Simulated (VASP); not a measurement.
# CdTe: zone-centre modes, functional by functional

How much do the zone-centre frequencies of CdTe depend on the functional? The starting structure is a measured crystal structure from the Crystallography Open Database.

Method: Kohn-Sham DFT with plane waves and PAW; LDA, PBEsol, PBE, PBEsol + D3(BJ), r2SCAN, r2SCAN + rVV10 and HSE06, in VASP 6.6.1.

**1. Starting point**

The structure is cubic, space group F-43m (No. 216). The conventional cell has a = 6.480 Å, b = 6.480 Å, c = 6.480 Å, α = 90.00°, β = 90.00°, γ = 90.00°. Nearest to Te lie 4 Cd at 2.81 Å. Nearest to Cd lie 4 Te at 2.81 Å. Farther neighbours and most contacts between anions are not listed.

Coordinates:

```cif
data_structure
_symmetry_space_group_name_H-M 'P 1'
_symmetry_Int_Tables_number 1
_cell_length_a 4.5821
_cell_length_b 4.5821
_cell_length_c 4.5821
_cell_angle_alpha 60.000
_cell_angle_beta 60.000
_cell_angle_gamma 60.000
_cell_volume 68.02
loop_
_atom_site_label
_atom_site_type_symbol
_atom_site_fract_x
_atom_site_fract_y
_atom_site_fract_z
_atom_site_occupancy
Te1 Te 0.75000 0.75000 0.75000 1
Cd2 Cd 0.00000 0.00000 0.00000 1
```

**2. Modes with LDA**

LDA, the lowest rung, knows the local density alone. The cell comes from a relaxation at this level, not shown (66.12 Å³).

The input, INCAR:

```
SYSTEM = CdTe
PREC = Accurate
ENCUT = 450
EDIFF = 1E-08
NELM = 100
ISMEAR = 0
SIGMA = 0.03
LREAL = .FALSE.
ALGO = Normal
GGA = CA
NBANDS = 15
LORBIT = 11
LWAVE = .FALSE.
LCHARG = .FALSE.
KPAR = 2
IBRION = 8
LEPSILON = .TRUE.
ISIF = 2
```

The input, POSCAR:

```
CdTe
1.0
    0.0000000000      3.2094696743      3.2094696743
    3.2094696743      0.0000000000      3.2094696743
    3.2094696743      3.2094696743      0.0000000000
Te Cd
1 1
Direct
    0.7500000000      0.7500000000      0.7500000000
    0.0000000000      0.0000000000      0.0000000000
```

The input, KPOINTS:

```
Automatic mesh
0
Gamma
6 6 6
0 0 0
```

PAW data sets: Te and Cd (LDA family, release 64).

On the command line:

```console
mpirun -np 2 vasp_std
```

The program printed:

```text
[banner, memory and clock lines left out]
running    2 mpi-ranks, on    1 nodes
 distrk:  each k-point on    1 cores,    2 groups
 distr:  one band on    1 cores,    1 groups

 POSCAR found type information on POSCAR TeCd
 POSCAR found :  2 types and       2 ions
 LDA part: xc-table for (Slater(with rela. corr.)+CA(PZ))
 , standard interpolation
 POSCAR, INCAR and KPOINTS ok, starting setup
 FFT: planning ... GRIDC
 FFT: planning ... GRID_SOFT
 FFT: planning ... GRID
 WAVECAR not read
 entering main loop
       N       E                     dE             d eps       ncg     rms          rms(c)
DAV:   1     0.934839797786E+02    0.93484E+02   -0.78227E+03   496   0.938E+02
DAV:   2    -0.271434863721E+01   -0.96198E+02   -0.92220E+02   543   0.239E+02
DAV:   3    -0.625471526534E+01   -0.35404E+01   -0.35339E+01   606   0.479E+01
[... 3 lines left out ...]
DAV:   7    -0.604627539977E+01    0.22070E-01   -0.98302E-02   564   0.219E+00    0.177E+00
DAV:   8    -0.604433752901E+01    0.19379E-02   -0.10340E-02   557   0.128E+00    0.471E-01
DAV:   9    -0.604405500345E+01    0.28253E-03   -0.77060E-04   592   0.314E-01    0.125E-01
DAV:  10    -0.604404424738E+01    0.10756E-04   -0.90657E-05   581   0.878E-02    0.574E-02
DAV:  11    -0.604404825785E+01   -0.40105E-05   -0.21607E-05   572   0.422E-02    0.328E-02
DAV:  12    -0.604404727570E+01    0.98215E-06   -0.21194E-06   508   0.123E-02    0.164E-02
DAV:  13    -0.604404720333E+01    0.72373E-07   -0.60769E-07   606   0.361E-03    0.311E-03
DAV:  14    -0.604404719560E+01    0.77225E-08   -0.53900E-08   585   0.263E-03
   1 F= -.60440472E+01 E0= -.60440472E+01  d E =-.161829E-18
 Linear response reoptimize wavefunctions to high precision
DAV:   1    -0.604404719355E+01    0.20573E-08   -0.71058E-09   557   0.788E-04
DAV:   2    -0.604404719355E+01   -0.27285E-11   -0.22582E-10   331   0.108E-04
 Linear response G [H, r] |phi>, progress :
  Direction:   1
       N       E                     dE             d eps       ncg     rms
RMM:   1    -0.865978651659E+02   -0.86598E+02    0.13946E+02   927   0.676E+01
RMM:   2    -0.891420816606E+02   -0.25442E+01   -0.72046E+00   801   0.160E+01
RMM:   3    -0.892056556473E+02   -0.63574E-01   -0.22576E-01   824   0.267E+00
RMM:   4    -0.892097755219E+02   -0.41199E-02   -0.58568E-03   832   0.410E-01
RMM:   5    -0.892098767558E+02   -0.10123E-03   -0.25351E-04   855   0.857E-02
RMM:   6    -0.892098848644E+02   -0.81087E-05    0.11680E-05   862   0.193E-02
RMM:   7    -0.892098872338E+02   -0.23693E-05    0.86635E-06   864   0.501E-03
RMM:   8    -0.892098877219E+02   -0.48809E-06   -0.21551E-05   819   0.148E-03
RMM:   9    -0.892098881296E+02   -0.40778E-06    0.28202E-05   689   0.689E-04
RMM:  10    -0.892098880394E+02    0.90250E-07    0.52867E-05   599   0.525E-04
RMM:  11    -0.892098878818E+02    0.15759E-06    0.54244E-05   552   0.462E-04
RMM:  12    -0.892098878333E+02    0.48561E-07    0.37310E-05   486   0.466E-04
RMM:  13    -0.892098878891E+02   -0.55860E-07    0.16448E-05   460   0.443E-04
RMM:  14    -0.892098878589E+02    0.30181E-07    0.44678E-05   425   0.470E-04
 Linear response G [H, r] |phi>, progress :
  Direction:   2
       N       E                     dE             d eps       ncg     rms
RMM:   1    -0.881685538034E+02   -0.88169E+02    0.99086E+01   923   0.665E+01
RMM:   2    -0.905799798810E+02   -0.24114E+01   -0.69780E+00   793   0.158E+01
RMM:   3    -0.906469130939E+02   -0.66933E-01   -0.21197E-01   813   0.264E+00
RMM:   4    -0.906505544467E+02   -0.36414E-02   -0.55807E-03   831   0.401E-01
RMM:   5    -0.906506417020E+02   -0.87255E-04   -0.24978E-04   858   0.853E-02
RMM:   6    -0.906506498968E+02   -0.81948E-05    0.27771E-06   861   0.186E-02
RMM:   7    -0.906506520178E+02   -0.21210E-05    0.70013E-07   868   0.478E-03
RMM:   8    -0.906506526281E+02   -0.61033E-06   -0.59122E-06   798   0.134E-03
RMM:   9    -0.906506525032E+02    0.12499E-06   -0.31336E-05   690   0.590E-04
RMM:  10    -0.906506525930E+02   -0.89842E-07   -0.58298E-05   600   0.417E-04
RMM:  11    -0.906506527828E+02   -0.18982E-06   -0.35917E-05   552   0.392E-04
RMM:  12    -0.906506528242E+02   -0.41358E-07   -0.59384E-05   481   0.364E-04
RMM:  13    -0.906506528585E+02   -0.34306E-07   -0.47726E-05   454   0.376E-04
RMM:  14    -0.906506528516E+02    0.69176E-08   -0.48708E-05   415   0.372E-04
 Linear response G [H, r] |phi>, progress :
  Direction:   3
       N       E                     dE             d eps       ncg     rms
RMM:   1    -0.713484862120E+02   -0.71348E+02    0.26731E+02   875   0.695E+01
RMM:   2    -0.757946479674E+02   -0.44462E+01   -0.65634E+00   805   0.152E+01
RMM:   3    -0.758326721334E+02   -0.38024E-01   -0.19321E-01   814   0.238E+00
RMM:   4    -0.758354002348E+02   -0.27281E-02   -0.50061E-03   822   0.367E-01
RMM:   5    -0.758354416881E+02   -0.41453E-04   -0.20633E-04   831   0.691E-02
RMM:   6    -0.758354469792E+02   -0.52911E-05   -0.15599E-05   869   0.157E-02
RMM:   7    -0.758354471882E+02   -0.20901E-06   -0.13817E-06   838   0.419E-03
[...]
RMM:   7    -0.324382609283E+01   -0.72441E-03   -0.27166E-05  2271   0.148E-02    0.629E-03
RMM:   8    -0.324388490497E+01   -0.58812E-04   -0.69331E-05  2275   0.397E-03    0.121E-03
RMM:   9    -0.324391116443E+01   -0.26259E-04   -0.39453E-05  2227   0.141E-03    0.398E-04
RMM:  10    -0.324391436691E+01   -0.32025E-05   -0.37559E-06  2183   0.218E-04    0.155E-04
RMM:  11    -0.324391314839E+01    0.12185E-05   -0.37394E-06  1655   0.828E-05    0.166E-05
RMM:  12    -0.324391301182E+01    0.13657E-06   -0.78869E-07  1047   0.352E-05    0.108E-05
RMM:  13    -0.324391272215E+01    0.28967E-06   -0.15420E-07   760   0.379E-05    0.111E-06
 change of polarisation eV/A/(eV/A) component  1 :     6.259     1.120     0.325
 dielectric tensor                  component  1 :    18.130     3.065     0.891
 Linear response to external field, progress :
  Direction:   2
       N       E                     dE             d eps       ncg     rms          rms(c)
RMM:   1    -0.239908492245E+01   -0.23991E+01   -0.14365E+01  2793   0.328E+00
RMM:   2    -0.322117065792E+01   -0.82209E+00   -0.26064E-02  2230   0.709E-01    0.293E+00
RMM:   3    -0.317342303564E+01    0.47748E-01   -0.30763E-02  2197   0.896E-01    0.164E+00
RMM:   4    -0.322525281791E+01   -0.51830E-01   -0.46750E-02  2212   0.108E+00    0.205E-01
RMM:   5    -0.323945553812E+01   -0.14203E-01   -0.13834E-03  2212   0.208E-01    0.385E-02
RMM:   6    -0.324310240401E+01   -0.36469E-02   -0.73068E-05  2235   0.451E-02    0.212E-02
RMM:   7    -0.324382686120E+01   -0.72446E-03   -0.17787E-05  2269   0.148E-02    0.632E-03
RMM:   8    -0.324388457077E+01   -0.57710E-04   -0.23447E-05  2274   0.396E-03    0.122E-03
RMM:   9    -0.324391108410E+01   -0.26513E-04   -0.32372E-05  2236   0.140E-03    0.398E-04
RMM:  10    -0.324391438499E+01   -0.33009E-05   -0.58521E-06  2192   0.218E-04    0.154E-04
RMM:  11    -0.324391301063E+01    0.13744E-05   -0.15582E-06  1659   0.826E-05    0.166E-05
RMM:  12    -0.324391311383E+01   -0.10320E-06   -0.57027E-07  1043   0.352E-05    0.104E-05
RMM:  13    -0.324391286302E+01    0.25081E-06   -0.17616E-10   764   0.379E-05    0.111E-06
 change of polarisation eV/A/(eV/A) component  2 :     1.120     6.259     0.296
 dielectric tensor                  component  2 :     3.065    18.130     0.811
 Linear response to external field, progress :
  Direction:   3
       N       E                     dE             d eps       ncg     rms          rms(c)
RMM:   1    -0.241677795534E+01   -0.24168E+01   -0.14542E+01  2793   0.327E+00
RMM:   2    -0.322056965579E+01   -0.80379E+00   -0.18848E-02  2235   0.707E-01    0.293E+00
RMM:   3    -0.317341437998E+01    0.47155E-01   -0.30678E-02  2202   0.895E-01    0.164E+00
RMM:   4    -0.322523253601E+01   -0.51818E-01   -0.46401E-02  2210   0.108E+00    0.205E-01
RMM:   5    -0.323943790819E+01   -0.14205E-01   -0.13817E-03  2213   0.208E-01    0.386E-02
RMM:   6    -0.324310232437E+01   -0.36644E-02   -0.72638E-05  2238   0.451E-02    0.213E-02
RMM:   7    -0.324382599955E+01   -0.72368E-03   -0.25147E-05  2267   0.148E-02    0.630E-03
RMM:   8    -0.324388505145E+01   -0.59052E-04   -0.61241E-05  2281   0.397E-03    0.121E-03
RMM:   9    -0.324391150553E+01   -0.26454E-04   -0.22775E-05  2232   0.140E-03    0.397E-04
RMM:  10    -0.324391449308E+01   -0.29876E-05   -0.56724E-06  2181   0.217E-04    0.155E-04
RMM:  11    -0.324391318529E+01    0.13078E-05   -0.35272E-06  1644   0.828E-05    0.167E-05
RMM:  12    -0.324391318841E+01   -0.31233E-08   -0.97028E-07  1070   0.352E-05    0.107E-05
RMM:  13    -0.324391303530E+01    0.15311E-06    0.29544E-10   782   0.379E-05    0.112E-06
 change of polarisation eV/A/(eV/A) component  3 :     0.875     0.570     6.259
 dielectric tensor                  component  3 :     2.395     1.561    18.130
 Linear response DOF=           2
 Linear response progress:
  Degree of freedom:   1/  2
       N       E                     dE             d eps       ncg     rms          rms(c)
RMM:   1    -0.490257493254E-01   -0.49026E-01    0.71393E-02  3283   0.102E+00
RMM:   2    -0.493841823479E-01   -0.35843E-03   -0.17499E-03  2156   0.275E-01    0.112E-01
RMM:   3    -0.494667671320E-01   -0.82585E-04   -0.11757E-04  2228   0.611E-02    0.637E-02
RMM:   4    -0.495986491134E-01   -0.13188E-03   -0.32250E-05  2221   0.324E-02    0.611E-03
RMM:   5    -0.496056525988E-01   -0.70035E-05   -0.25211E-06  2274   0.572E-03    0.236E-03
RMM:   6    -0.496025212471E-01    0.31314E-05   -0.94778E-08  2284   0.158E-03    0.119E-03
RMM:   7    -0.496000336600E-01    0.24876E-05    0.15231E-07  2284   0.499E-04    0.345E-04
RMM:   8    -0.496004030771E-01   -0.36942E-06    0.34435E-08  2311   0.178E-04    0.574E-05
RMM:   9    -0.496003947897E-01    0.82874E-08    0.11857E-08  2318   0.404E-05    0.802E-06
 first order change of Fermi-energy   0.47884E-03
 force on displaced ion       1 direction 1 :  -4.876  -0.000  -0.000
 Born effective charge ion    1 direction 1 :  -2.639   0.000   0.000
 Linear response progress:
  Degree of freedom:   2/  2
       N       E                     dE             d eps       ncg     rms          rms(c)
RMM:   1    -0.432601439867E+00   -0.43260E+00   -0.22423E-01  2278   0.329E+00
RMM:   2    -0.432652536462E+00   -0.51097E-04   -0.21351E-03  2098   0.350E-01    0.102E-01
RMM:   3    -0.432317617362E+00    0.33492E-03   -0.39117E-05  2283   0.447E-02    0.591E-02
RMM:   4    -0.431938605071E+00    0.37901E-03   -0.23038E-05  2044   0.291E-02    0.731E-03
RMM:   5    -0.431940582481E+00   -0.19774E-05   -0.69980E-07  2391   0.569E-03    0.328E-03
RMM:   6    -0.431962098286E+00   -0.21516E-04   -0.36354E-07  2286   0.297E-03    0.551E-04
RMM:   7    -0.431962188391E+00   -0.90106E-07   -0.50745E-08  2378   0.571E-04    0.297E-04
RMM:   8    -0.431964266772E+00   -0.20784E-05   -0.64677E-09  2313   0.240E-04    0.466E-05
RMM:   9    -0.431963923027E+00    0.34375E-06    0.49842E-10  2403   0.518E-05    0.132E-05
RMM:  10    -0.431964007751E+00   -0.84724E-07    0.77962E-09  2345   0.291E-05    0.349E-06
RMM:  11    -0.431963979602E+00    0.28149E-07    0.75599E-09  2430   0.824E-06    0.826E-07
RMM:  12    -0.431963977776E+00    0.18265E-08    0.12817E-09  1797   0.392E-06    0.423E-07
 first order change of Fermi-energy  -0.11167E-03
 force on displaced ion       2 direction 1 :  -4.903  -0.000  -0.000
 Born effective charge ion    2 direction 1 :   2.294   0.000   0.000
 Born effective charges drift removed
 Linear response finished
```

It took 2.3 min on 2 MPI ranks of AMD EPYC 7R43, shared host; peak memory 0.43 GiB; 4.6 min of CPU time.

The logs omit lines about the potential files and the build; timing stands in the text.

OUTCAR, selected parts (step 2):

```text
ion  position               nearest neighbor table
   1  0.750  0.750  0.750-   2 2.78   2 2.78   2 2.78   2 2.78
   2  0.000  0.000  0.000-   1 2.78   1 2.78   1 2.78   1 2.78

  LATTYP: Found a face centered cubic cell.
 ALAT       =     6.4189393486

 Subroutine GETGRP returns: Found 24 space group operations
 (whereof 24 operations were pure point group operations)

The static configuration has the point symmetry T_d .

 Found     16 irreducible k-points:

   k-points           NKPTS =     16   k-points in BZ     NKDIM =     16   number of bands    NBANDS=     15

   dimension x,y,z NGX =    32 NGY =   32 NGZ =   32
   dimension x,y,z NGXF=    64 NGYF=   64 NGZF=   64

   ENCUT  =  450.0 eV  33.07 Ry    5.75 a.u.   7.85  7.85  7.85*2*pi/ulx,y,z

   NELECT =      18.0000    total number of electrons

 k-points in reciprocal lattice and weights: Automatic mesh
   0.00000000  0.00000000  0.00000000       0.005
   0.16666667  0.00000000  0.00000000       0.037
   0.33333333  0.00000000  0.00000000       0.037
   0.50000000  0.00000000  0.00000000       0.019
   0.16666667  0.16666667  0.00000000       0.028
   0.33333333  0.16666667  0.00000000       0.111
   0.50000000  0.16666667  0.00000000       0.111
  -0.33333333  0.16666667  0.00000000       0.111
  -0.16666667  0.16666667  0.00000000       0.056
[...]
-0.33333333  0.33333333  0.16666667       0.111
  -0.33333333  0.50000000  0.16666667       0.056

 average (electrostatic) potential at core
       1 -92.0925       2 -39.6707

  Total       -0.0129397     -0.0129397     -0.0129397      0.0000000      0.0000000     -0.0000000
  in kB       -0.3135478     -0.3135478     -0.3135478      0.0000000      0.0000000     -0.0000000
  external PRESSURE =      -0.3135478 kB  Pullay stress =       0.0000000 kB

  energy-cutoff  :      450.00
  volume of cell :       66.12
      direct lattice vectors                 reciprocal lattice vectors
     0.000000000  3.209469674  3.209469674    -0.155788978  0.155788978  0.155788978
     3.209469674  0.000000000  3.209469674     0.155788978 -0.155788978  0.155788978
     3.209469674  3.209469674  0.000000000     0.155788978  0.155788978 -0.155788978

 POSITION                                       TOTAL-FORCE (eV/Angst)
 -----------------------------------------------------------------------------------
      4.81420      4.81420      4.81420        -0.000000      0.000000      0.000000
      0.00000      0.00000      0.00000         0.000000     -0.000000     -0.000000
 -----------------------------------------------------------------------------------
    total drift:                               -0.000000     -0.000000     -0.000000

 MACROSCOPIC STATIC DIELECTRIC TENSOR (including local field effects in DFT)
 ------------------------------------------------------
          18.129938     0.000000     0.000000
           0.000000    18.129938     0.000000
          -0.000000    -0.000000    18.129938
 ------------------------------------------------------

 PIEZOELECTRIC TENSOR (including local field effects)  for field in x, y, z        (C/m^2)
          XX          YY          ZZ          XY          YZ          ZX
  --------------------------------------------------------------------------------
  x     0.00000     0.00000    -0.00000     0.00000     0.77894     0.00000
  y    -0.00000    -0.00000     0.00000     0.00000     0.00000     0.77894
  z    -0.00000    -0.00000    -0.00000     0.77894     0.00000     0.00000

 BORN EFFECTIVE CHARGES (including local field effects) (in |e|, cummulative output)
 ---------------------------------------------------------------------------------
 ion    1
    1    -2.46788     0.00000     0.00000
    2     0.00000    -2.46788     0.00000
    3     0.00000     0.00000    -2.46788
 ion    2
    1     2.46788     0.00000     0.00000
    2     0.00000     2.46788     0.00000
    3     0.00000     0.00000     2.46788

 Eigenvectors and eigenvalues of the dynamical matrix
 ----------------------------------------------------

   1 f  =    4.472128 THz    28.099207 2PiTHz  149.174123 cm-1    18.495226 meV
             X         Y         Z           dx          dy          dz
      4.814205  4.814205  4.814205    -0.000000    0.683367    0.000000
      0.000000  0.000000  0.000000     0.000000   -0.730075    0.000000

   2 f  =    4.472128 THz    28.099207 2PiTHz  149.174123 cm-1    18.495226 meV
             X         Y         Z           dx          dy          dz
      4.814205  4.814205  4.814205     0.000000    0.000000   -0.683367
      0.000000  0.000000  0.000000     0.000000    0.000000    0.730075

   3 f  =    4.472128 THz    28.099207 2PiTHz  149.174123 cm-1    18.495226 meV
             X         Y         Z           dx          dy          dz
      4.814205  4.814205  4.814205     0.683367   -0.000000   -0.000000
      0.000000  0.000000  0.000000    -0.730075   -0.000000   -0.000000

   4 f/i=    0.006128 THz     0.038502 2PiTHz    0.204403 cm-1     0.025343 meV
             X         Y         Z           dx          dy          dz
      4.814205  4.814205  4.814205    -0.243833    0.684235   -0.073330
      0.000000  0.000000  0.000000    -0.228233    0.640460   -0.068639

   5 f/i=    0.006128 THz     0.038502 2PiTHz    0.204403 cm-1     0.025343 meV
             X         Y         Z           dx          dy          dz
      4.814205  4.814205  4.814205     0.687797    0.239814   -0.049337
      0.000000  0.000000  0.000000     0.643794    0.224472   -0.046181

   6 f/i=    0.006128 THz     0.038502 2PiTHz    0.204403 cm-1     0.025343 meV
             X         Y         Z           dx          dy          dz
      4.814205  4.814205  4.814205     0.022152    0.085561    0.724706
      0.000000  0.000000  0.000000     0.020735    0.080087    0.678341

 MACROSCOPIC STATIC DIELECTRIC TENSOR IONIC CONTRIBUTION
 ------------------------------------------------------
           3.408812     0.000000     0.000000
           0.000000     3.408812     0.000000
           0.000000     0.000000     3.408812
 ------------------------------------------------------

 ELASTIC MODULI CONTR FROM IONIC RELAXATION (kBar)
 Direction    XX          YY          ZZ          XY          YZ          ZX
 --------------------------------------------------------------------------------
 XX          -0.0000      0.0000     -0.0000      0.0000      0.0000     -0.0000
 YY           0.0000     -0.0000      0.0000      0.0000      0.0000      0.0000
 ZZ          -0.0000      0.0000     -0.0000     -0.0000      0.0000     -0.0000
 XY           0.0000      0.0000     -0.0000   -195.0097      0.0000      0.0000
 YZ           0.0000      0.0000      0.0000      0.0000   -195.0097      0.0000
 ZX          -0.0000      0.0000     -0.0000      0.0000      0.0000   -195.0097
 --------------------------------------------------------------------------------

 PIEZOELECTRIC TENSOR IONIC CONTR  for field in x, y, z        (C/m^2)
          XX          YY          ZZ          XY          YZ          ZX
  --------------------------------------------------------------------------------
  x     0.00000     0.00000     0.00000     0.00000    -0.76719     0.00000
  y    -0.00000     0.00000    -0.00000     0.00000     0.00000    -0.76719
  z     0.00000     0.00000    -0.00000    -0.76719     0.00000     0.00000
```

Energies printed during the response cycles are not total energies of the cell.

LDA: the zone-centre mode is T2 149.2 cm⁻¹.

**Going back: too coarse a k mesh for the dielectric tensor**

The dielectric tensor of the phonon run in step 2 comes from a 6×6×6 mesh. It converges far more slowly with the k mesh than the energy does, because the transitions with the least energy weigh most and often lie in a small part of the zone. VASP doesn't warn of that, so only denser meshes can show it.

The rerun has a denser mesh (without the modes, to save time). Changes to INCAR:

```diff
-KPAR = 2
-IBRION = 8
```

KPOINTS:

```
Automatic mesh
0
Gamma
36 36 36
0 0 0
```

VASP rounds the bands to 16 for these ranks. The runs side by side:

| run | k mesh | ε∞ xx | Born charge xx of the first Te (e) | Born charge xx of the first Cd (e) | wall time |
| --- | --- | --- | --- | --- | --- |
| first run | 6×6×6 | 18.130 | -2.468 | 2.468 | 2.3 min |
| the same again | 6×6×6 | 18.130 | -2.468 | 2.468 | 24 s (on 32 ranks) |
| test | 9×9×9 | 11.378 | -2.191 | 2.191 | 29 s (on 32 ranks) |
| test | 12×12×12 | 9.905 | -2.143 | 2.143 | 57 s (on 32 ranks) |
| test | 18×18×18 | 9.275 | -2.126 | 2.126 | 2.7 min (on 32 ranks) |
| test | 24×24×24 | 9.168 | -2.124 | 2.124 | 6.1 min (on 32 ranks) |
| rerun | 36×36×36 | 9.137 | -2.123 | 2.123 | 45 min |

The last step of the series changes these results by at most 0.032 in ε∞ and 0.001 e, which is about how well the rerun is converged in this setting. The first run was on 2 MPI ranks of AMD EPYC 7R43 (Zen 3), shared host. The new runs used another build of VASP 6.6.1, and the rerun was on 8 MPI ranks of AMD EPYC (Zen 4) in a virtual machine, shared host.

ε∞ xx goes from 18.130 to 9.137 (-49.6 %), the Born charge xx of the first Te goes from -2.468 to -2.123 e (-14.0 %) and the Born charge xx of the first Cd goes from 2.468 to 2.123 e (-14.0 %). These values supersede the first ones. Other numbers and conclusions above still rest on the first settings, and may be off too.

(Continued in part 2 of 3.)

[Lines on the potential files, build, host, timing and source positions are cut from VASP's logs without a mark.]

[Logs are printed without paths, hosts, clocks, repeated set-up lines and the standing remarks that a program may print on its own settings, such as how far it seeks lower states.]

[Hosts, paths, dates, database ids (printed as entryN), source tags and the programs' standing remarks are cut or masked in the printed files.]
